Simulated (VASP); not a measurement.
# Zn4Te3O (P1) in VASP: relaxation of cell and atoms with PBE

Aim: the relaxation of cell and atoms of Zn4Te3O with PBE.

All numbers are computed with VASP 6.6.1; they aren't measurements. Logs are shortened: lines on timing, memory, paths and dates and some standing lists are left out, and cuts for length are marked.

## Step 1: Starting point

The typed cell holds 8 atoms: a = 6.942 Å, b = 6.981 Å, c = 6.875 Å, α = 130.47°, β = 129.27°, γ = 74.21°.

The cell was built by a generator and needn't be a form met in nature.

## Step 2: Relaxation of cell and atoms, PBE

File INCAR:

```
ALGO     = Fast           # electronic algorithm
EDIFF    = 1E-5           # SCF threshold, eV
EDIFFG   = -0.03          # ionic threshold
ENCUT    = 520            # plane-wave cutoff, eV
GGA      = PE             # functional
IBRION   = 2              # ionic algorithm
ISIF     = 3              # what is computed and relaxed
ISMEAR   = 0              # smearing method
ISYM     = 0            
KPAR     = 8            
LASPH    = True           # aspherical terms in the spheres
LCHARG   = False          # write CHGCAR
LREAL    = Auto         
LWAVE    = False          # write WAVECAR
NELM     = 80             # most SCF steps
NSW      = 110            # ionic steps
PREC     = Normal         # precision mode
SIGMA    = 0.15           # smearing width, eV
```

File KPOINTS:

```
k-points
0
Gamma
  6 6 6
```

File POSCAR:

```
Zn4Te3O
1.0
   -2.9166720500      2.9988121800      5.5402145400
    2.9652727300     -2.9968152400      5.5642242400
    2.8396233200      2.9197665100     -5.5391857400
Zn Te O
4 3 1
Direct
    0.6562408700      0.7078497700      0.5783039300
    0.0945715900      0.1228957000      0.4053535200
    0.3049811000      0.9001766300      0.0194201300
    0.9082671900      0.2900494400      0.9988938900
    0.4851457600      0.5083312400      0.0047679700
    0.2500934200      0.7735776200      0.5057868800
    0.7538698500      0.2551498200      0.5307433400
    0.0033091200      0.0088912300      0.0110196400
```

Potentials or basis: VASP PAW PBE potentials, release 64 (Zn, Te, O).

Launch:

```console
$ cat potpaw_PBE.64/Zn/POTCAR potpaw_PBE.64/Te/POTCAR potpaw_PBE.64/O/POTCAR > POTCAR
$ mpirun -np 8 vasp_std > vasp.out
```

OUTCAR:

```text
EDIFF = 1E-5
   EDIFFG = -0.03
   ENCUT = 520
   GGA = PE
   IBRION = 2
   ISIF = 3
   ISMEAR = 0
   ISYM = 0
   LASPH = True
   LREAL = Auto
   NELM = 80
   NSW = 110
   PREC = Normal

 ion  position               nearest neighbor table
   1  0.656  0.708  0.578-   8 2.15   6 2.49   5 2.60   7 2.89
   2  0.095  0.123  0.405-   8 1.92   5 2.65   6 2.72   7 2.75
   3  0.305  0.900  0.019-   8 2.00   5 2.65   7 2.69   6 2.80
   4  0.908  0.290  0.999-   8 1.93   7 2.51   6 2.79   5 2.93
   5  0.485  0.508  0.005-   1 2.60   3 2.65   2 2.65   4 2.93
   6  0.250  0.774  0.506-   1 2.49   2 2.72   4 2.79   3 2.80
   7  0.754  0.255  0.531-   4 2.51   3 2.69   2 2.75   1 2.89
   8  0.003  0.009  0.011-   2 1.92   4 1.93   3 2.00   1 2.15

IMPORTANT INFORMATION: All symmetrisations will be switched off!
NOSYMM: (Re-)initialisation of all symmetry stuff for point group C_1.

----------------------------------------------------------------------------------------

                                     Primitive cell

  volume of cell :     190.7196

  direct lattice vectors                    reciprocal lattice vectors
    -2.916672050  2.998812180  5.540214540     0.001854454  0.168967978  0.090015576
     2.965272730 -2.996815240  5.564224240     0.171912685  0.002222456  0.089301270
     2.839623320  2.919766510 -5.539185740     0.174544572  0.171231863 -0.000794720

  length of vectors
     6.942177431  6.980998162  6.875396406     0.191458666  0.193735974  0.244513374

  position of ions in fractional coordinates (direct lattice)
     0.656240870  0.707849770  0.578303930
     0.094571590  0.122895700  0.405353520
     0.304981100  0.900176630  0.019420130
     0.908267190  0.290049440  0.998893890
     0.485145760  0.508331240  0.004767970
     0.250093420  0.773577620  0.505786880
     0.753869850  0.255149820  0.530743340
     0.003309120  0.008891230  0.011019640

  ion indices of the primitive-cell ions
   primitive index   ion index
                 1           1
                 2           2
                 3           3
                 4           4
                 5           5
                 6           6
                 7           7
                 8           8

----------------------------------------------------------------------------------------

 KPOINTS: k-points

Automatic generation of k-mesh.
 Grid dimensions read from file:
 generate k-points for:    6    6    6

 Generating k-lattice:

  Cartesian coordinates                     Fractional coordinates (reciprocal lattice)
     0.000309076  0.028161330  0.015002596     0.166666667  0.000000000  0.000000000
     0.028652114  0.000370409  0.014883545    -0.000000000  0.166666667  0.000000000
     0.029090762  0.028538644 -0.000132453     0.000000000 -0.000000000  0.166666667

  Length of vectors
     0.031909778  0.032289329  0.040752229

  Shift w.r.t. Gamma in fractional coordinates (k-lattice)
     0.000000000  0.000000000  0.000000000

 Subroutine IBZKPT returns following result:
 ===========================================

 Found    112 irreducible k-points:

 Following reciprocal coordinates:
            Coordinates               Weight
  0.000000  0.000000  0.000000      1.000000
  0.166667 -0.000000  0.000000      2.000000
  0.333333 -0.000000  0.000000      2.000000
  0.500000  0.000000  0.000000      1.000000
  0.000000  0.166667  0.000000      2.000000
  0.166667  0.166667  0.000000      2.000000
[... 16 lines left out ...]
  0.333333  0.000000  0.166667      2.000000
  0.500000  0.000000  0.166667      2.000000
 [... further k-points ...]
   k-points           NKPTS =    112   k-points in BZ     NKDIM =    112   number of bands    NBANDS=     43
   number of dos      NEDOS =    301   number of ions     NIONS =      8
   total plane-waves  NPLWV =  64000
   dimension x,y,z NGX =    40 NGY =   40 NGZ =   40
   dimension x,y,z NGXF=    80 NGYF=   80 NGZF=   80
   ions per type =               4   3   1
   NGX,Y,Z   is equivalent  to a cutoff of   9.58,  9.53,  9.67 a.u.
   NGXF,Y,Z  is equivalent  to a cutoff of  19.16, 19.05, 19.34 a.u.
 SYSTEM =  unknown system
   PREC   = normal    normal or accurate (medium, high low for compatibility)
   ISTART =      0    job   : 0-new  1-cont  2-samecut
   ICHARG =      2    charge: 1-file 2-atom 10-const
   ISPIN  =      1    spin polarized calculation?
   LNONCOLLINEAR =      F non collinear calculations
   LSORBIT =      F    spin-orbit coupling
   LASPH  =      T    aspherical Exc in radial PAW
   ENCUT  =  520.0 eV  38.22 Ry    6.18 a.u.  12.91 12.98 12.78*2*pi/ulx,y,z
   NELM   =     80;   NELMIN=  2; NELMDL= -5     # of ELM steps
   EDIFF  = 0.1E-04   stopping-criterion for ELM
   LREAL  =      T    real-space projection
   EDIFFG = -.3E-01   stopping-criterion for IOM
   NSW    =    110    number of steps for IOM
   IBRION =      2    ionic relax: 0-MD 1-quasi-New 2-CG
   NFREE  =      1    steps in history (QN), initial steepest desc. (CG)
   ISIF   =      3    stress and relaxation
   ISYM   =      0    0-nonsym 1-usesym 2-fastsym
   POTIM  = 0.5000    time-step for ionic-motion
   TEBEG  =    0.0;   TEEND  =   0.0 temperature during run
   PSTRESS=    0.0 pullay stress
   NELECT =      72.0000    total number of electrons
   NUPDOWN=      -1.0000    fix difference up-down
   EMIN   =  10.00;   EMAX   =-10.00  energy-range for DOS
   EFERMI =   0.00;   METHOD = LEGACY
   ISMEAR =     0;   SIGMA  =   0.15  broadening in eV -4-tet -1-fermi 0-gaus
   EFERMI_NEDOS =   21; number of points for ismear=-14 and -15
   IALGO  =     68    algorithm
   IMIX   =      4    mixing-type and parameters
     AMIX     =   0.40;   BMIX     =  1.00
     AMIX_MAG =   1.60;   BMIX_MAG =  1.00
  volume/ion in A,a.u.               =      23.84       160.88
  Fermi-wavevector in a.u.,A,eV,Ry     =   1.183188  2.235902 19.047271  1.399935
  Thomas-Fermi vector in A             =   2.319428
   LORBIT       =      0    0 simple, 1 ext, 2 COOP (PROOUT), +10 PAW based schemes
   GGA     = PE    functional components
   LHFCALC =     F    Hartree Fock is set to
   AEXX    =    0.0000 exact exchange contribution
   IVDW    =     0    specifies the selected vdW correction
   LEPSILON=     F    determine dielectric tensor
   LRPA    =     F    only Hartree local field effects (RPA)
 conjugate gradient relaxation of ions
 non-spin polarized calculation
 RMM-DIIS sequential band-by-band and
 Gauss-broadening in eV      SIGMA  =   0.15
  energy-cutoff  :      520.00
  volume of cell :      190.72
 maximum number of plane-waves:      5164
   NGX = 25   NGY = 25   NGZ = 25

--------------------------------------- Ionic step        1  -------------------------------------------

 number of electron      71.9999969 magnetization

 Free energy of the ion-electron system (eV)
  ---------------------------------------------------
  ext. energy  EPLUGINS =         0.00000000
  ---------------------------------------------------
  free energy    TOTEN  =       -22.99280140 eV

  energy without entropy =      -22.99052007  energy(sigma->0) =      -22.99166073

------------------------ aborting loop because EDIFF is reached ----------------------------------------

  FORCE on cell =-STRESS in cart. coord.  units (eV):
  Direction    XX          YY          ZZ          XY          YZ          ZX
  --------------------------------------------------------------------------------------
  -------------------------------------------------------------------------------------
  Total        2.5208362      1.9581902      1.8837116      0.9495552     -1.0591422     -1.5605593
  in kB       21.1767830     16.4501643     15.8244915      7.9769263     -8.8975336    -13.1097873
  external PRESSURE =      17.8171463 kB  Pullay stress =       0.0000000 kB
[... 107 lines left out ...]
  FREE ENERGIE OF THE ION-ELECTRON SYSTEM (eV)
  ---------------------------------------------------
  free  energy   TOTEN  =       -23.3787427917 eV

  energy  without entropy=      -23.3767617243  energy(sigma->0) =      -23.37775226

[... ionic steps 4 to 17 ...]

--------------------------------------- Ionic step       18  -------------------------------------------

 number of electron      71.9999991 magnetization

------------------------ aborting loop because EDIFF is reached ----------------------------------------

  FORCE on cell =-STRESS in cart. coord.  units (eV):
  Direction    XX          YY          ZZ          XY          YZ          ZX
  --------------------------------------------------------------------------------------
  -------------------------------------------------------------------------------------
  Total        0.1462929      0.1090197     -0.0003143     -0.0106835      0.0407851      0.0870096
  in kB        1.2196794      0.9089237     -0.0026202     -0.0890712      0.3400354      0.7254205
  external PRESSURE =       0.7086610 kB  Pullay stress =       0.0000000 kB
[... 69 lines left out ...]
  energy  without entropy=      -23.5632672526  energy(sigma->0) =      -23.56368995

--------------------------------------- Ionic step       20  -------------------------------------------

 number of electron      71.9999991 magnetization

 Free energy of the ion-electron system (eV)
  ---------------------------------------------------
  ext. energy  EPLUGINS =         0.00000000
  ---------------------------------------------------
  free energy    TOTEN  =       -23.56461308 eV

  energy without entropy =      -23.56376886  energy(sigma->0) =      -23.56419097

 E-fermi :   3.2031     XC(G=0):  -9.3334

 val. band max:        2.9826795850   @ k =   0.0000   0.0000   0.0000
 cond. band min:       3.2917059606   @ k =   0.0000   0.0000   0.0000
 fundamental gap:      0.3090263756
 Fermi energy:         3.2031485681

 k-point     1 :       0.0000    0.0000    0.0000
  band No.  band energies     occupation
      1     -15.2471      2.00000
      2      -8.3842      2.00000
      3      -7.2397      2.00000
      4      -6.9950      2.00000
      5      -3.9133      2.00000
      6      -3.8803      2.00000
[... 1093 lines left out ...]
     42       7.5762      0.00000
     43       7.8552      0.00000

 [... further k-points ...]

------------------------ aborting loop because EDIFF is reached ----------------------------------------

  FORCE on cell =-STRESS in cart. coord.  units (eV):
  Direction    XX          YY          ZZ          XY          YZ          ZX
  --------------------------------------------------------------------------------------
  -------------------------------------------------------------------------------------
  Total        0.0216051     -0.0057495     -0.0985357     -0.0017037     -0.0112293     -0.0145963
  in kB        0.1800202     -0.0479066     -0.8210280     -0.0141958     -0.0935661     -0.1216210
  external PRESSURE =      -0.2296381 kB  Pullay stress =       0.0000000 kB
[... 23 lines left out ...]
  FREE ENERGIE OF THE ION-ELECTRON SYSTEM (eV)
  ---------------------------------------------------
  free  energy   TOTEN  =       -23.5646130751 eV

  energy  without entropy=      -23.5637688586  energy(sigma->0) =      -23.56419097

 reached required accuracy - stopping structural energy minimisation
```

Run time: 21 min. Hardware: 8 MPI ranks of Intel Xeon Platinum 8488C (Sapphire Rapids), shared host; peak memory 0.69 GiB.

Results:

- Free energy: -23.5646 eV
- Relaxed volume: 24.04 Å³/atom
- Relaxed cell: a = 7.004 Å, b = 7.006 Å, c = 7.002 Å, α = 130.84°, β = 130.86°, γ = 72.02°
- Space group after relaxing (to 0.05 Å): I-42m (No. 121)
- Energy gained by relaxing: 71.5 meV/atom
- Ionic steps: 20
- Pressure after relaxing: 0.0 GPa
- Largest force after relaxing: 0.018 eV/Å
- Band gap on the k mesh: 0.31 eV, direct

Forces on the atoms (eV/Å):
```
Zn  -0.005  0.000 -0.009
Zn  -0.004  0.002  0.011
Zn   0.009 -0.001  0.015
Zn   0.001  0.003 -0.014
Te  -0.003  0.005 -0.004
Te   0.004 -0.008  0.004
Te   0.000  0.017 -0.005
O   -0.001 -0.018  0.002
```

The path:
```csv
step,energy change (eV),largest force (eV/Å),pressure (GPa),volume (Å³)
1,0.0000,1.3939,1.78,190.72
2,-0.3633,0.5897,-1.23,198.10
3,-0.3859,0.4228,-1.99,200.78
4,-0.5156,0.2742,-0.43,193.55
5,-0.5260,0.2626,0.46,190.58
6,-0.5263,0.2572,0.32,190.96
7,-0.5484,0.1827,0.08,191.64
8,-0.5507,0.1789,0.10,191.90
9,-0.5507,0.1801,0.13,191.96
10,-0.5579,0.1104,-0.08,192.84
11,-0.5604,0.1020,-0.31,193.79
12,-0.5655,0.0840,0.02,192.34
13,-0.5658,0.0856,0.15,192.06
14,-0.5683,0.0662,0.09,192.38
15,-0.5688,0.0922,0.01,192.69
16,-0.5703,0.0520,-0.09,193.07
17,-0.5703,0.0437,-0.21,193.24
18,-0.5712,0.0648,0.07,192.17
19,-0.5713,0.0581,0.01,192.37
20,-0.5718,0.0181,-0.02,192.29
```

Final structure:
```
CELL_PARAMETERS angstrom
-2.91057 2.91369 5.66550
2.91544 -2.90986 5.66741
2.91139 2.91006 -5.66437
ATOMIC_POSITIONS crystal
Zn 0.68614 0.70147 0.60468
Zn 0.08742 0.10281 0.40971
Zn 0.30319 0.91191 0.00637
Zn 0.90245 0.31682 0.00674
Te 0.49476 0.50750 0.00625
Te 0.24446 0.75874 0.50709
Te 0.74268 0.25901 0.50562
O 0.99538 0.00865 0.00783
```

Levels at points of the mesh, in eV from the valence-band top:
```tsv
k point	band 32	band 33	band 34	band 35	band 36	band 37	band 38	band 39	band 40	band 41
(0.00, 0.00, 0.00)	-1.92	-1.92	-0.11	-0.11	0.00	0.31	2.78	2.81	4.15	4.69
(0.50, 0.00, 0.00)	-1.91	-1.65	-1.19	-1.14	-0.16	2.82	3.01	3.10	3.98	4.67
(0.00, 0.50, 0.00)	-1.90	-1.66	-1.19	-1.14	-0.16	2.81	3.00	3.09	3.99	4.67
(0.50, 0.50, 0.00)	-1.56	-0.68	-0.27	-0.14	-0.14	0.94	3.05	3.48	4.26	4.87
(0.00, 0.00, 0.50)	-1.56	-0.68	-0.27	-0.14	-0.13	0.94	3.05	3.49	4.26	4.87
(0.50, 0.00, 0.50)	-1.91	-1.66	-1.19	-1.13	-0.17	2.81	3.01	3.10	3.97	4.68
(0.00, 0.50, 0.50)	-1.90	-1.66	-1.20	-1.13	-0.16	2.80	2.99	3.10	3.99	4.68
(0.50, 0.50, 0.50)	-1.41	-1.08	-1.08	-0.61	-0.60	2.22	2.63	3.01	3.07	3.07
```

Caveat: spin-orbit coupling is left out, which moves the levels of the heavy elements. PBE gaps usually lie below the measured ones, often by a third to a half.

Checking the settings:

There is a warning in the output of the VASP run above:

```
You have a (more or less) 'small supercell' and for smaller cells
it is recommended to use the reciprocal-space projection scheme!
The real-space optimization is not efficient for small cells and it
is also less accurate ...
Therefore, set LREAL=.FALSE. in the INCAR file.
```

LREAL = Auto evaluates the projectors on a real-space grid. That approximation is meant to save time in large cells, and LREAL = .FALSE. avoids its error.

So the calculation was run again with this line in the INCAR, all else as before:

```
LREAL = .FALSE.
```

The warning no longer appears.

|  | first run | second run |
| --- | --- | --- |
| energy per atom, σ → 0 (eV) | -2.9455 | -2.9452 |
| relaxed volume per atom (Å³) | 24.04 | 24.03 |
| relaxed length of the first cell vector (Å) | 7.004 | 6.995 |
| relaxed length of the second cell vector (Å) | 7.006 | 6.997 |
| relaxed length of the third cell vector (Å) | 7.002 | 6.995 |
| gap on the k mesh (eV) | 0.31 | 0.31 |

Here the values hardly move, which could only be known by checking.

Both runs used VASP 6.6.1, the later one in a build with local bug fixes. The second took 83 min on one core of an Intel Xeon 6975P-C, on a shared host.
